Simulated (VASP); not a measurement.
Crystal: MgO.

```
Mg O
1.0
     3.49192    0.00000    0.00000
    -1.74596    3.02409    0.00000
     0.00000    0.00000    4.47122
Mg O
2 2
Cartesian
  0.0000 2.0161 0.0097
  1.7460 1.0080 2.2453
  0.0000 2.0161 1.7994
  1.7460 1.0080 4.0350
```

This cell differs from its parent crystal: ratio of the length along z to the lengths across it x 0.85, volume and fractional coordinates fixed.

Base run:

- Program: VASP 6.6.1
- Functional: LDA
- Potentials or basis: VASP PAW LDA potentials, release 64 (Mg_sv, O)
- Cutoff: 600 eV
- k mesh: 9 × 9 × 6
- Occupations: gaussian, width 0.05 eV
- Spin: no spin polarisation

Its results: band gap on the k mesh 3.20 eV, direct; pressure -0.9 GPa; largest force 2.607 eV/Å.

**Question.** The run is repeated on the same cell with these changes: potentials or basis from VASP PAW LDA potentials, release 64 (Mg_sv, O) to VASP PAW LDA potentials, release 64 (Mg, O); cutoff from 600 eV to 520 eV; further incar settings from ALGO = Normal; EDIFF = 1e-06; NBANDS = 24 to ALGO = Normal; EDIFF = 1e-07; NBANDS = 16; valence electrons from 32 to 16. What comes out?

**Answer.** Band gap on the k mesh 3.19 eV, direct; pressure -2.2 GPa; largest force 2.610 eV/Å.

Caveats: forces of over 1 eV/Å act on the atoms, so gaps and moduli don't describe the material at rest; the cutoff is under 1.25 times the usual one of these potentials, so pressure, stress and relaxed cells hold a basis-set (Pulay) error (some runs).

A k mesh can miss the band edges.

Checking the settings:

A setting needs another look in one of the VASP runs behind these results (MgO, LDA, 9×9×6 mesh, Mg_sv). ENCUT = 600 eV leaves little margin over the default cutoff (ENMAX) of the Mg_sv potential. An incomplete basis shows most in the stress, where it acts as a false pressure (Pulay stress), and so also in a relaxed cell. The usual choice for stresses is about 1.3 times the largest ENMAX.

So the calculation was run again with this line in the INCAR, and nothing else changed:

```
ENCUT = 650
```

|  | first run | second run |
| --- | --- | --- |
| pressure (GPa) | -0.87 | -1.17 |
| gap on the k mesh (eV) | 3.20 | 3.20 |
| largest force on an atom (eV/Å) | 2.607 | 2.608 |

With the change the pressure falls by 0.30 GPa. As far as this setting goes, the second run's values are the better ones. The other settings and the input cell are as before, and weren't tested.

Both runs used VASP 6.6.1, the later one in a build with local bug fixes that don't change this comparison. The second took 30 s on one core of an Intel Xeon 6975P-C, on a shared host.

The runs were launched with `mpirun -np 1 vasp_std > vasp.out`.
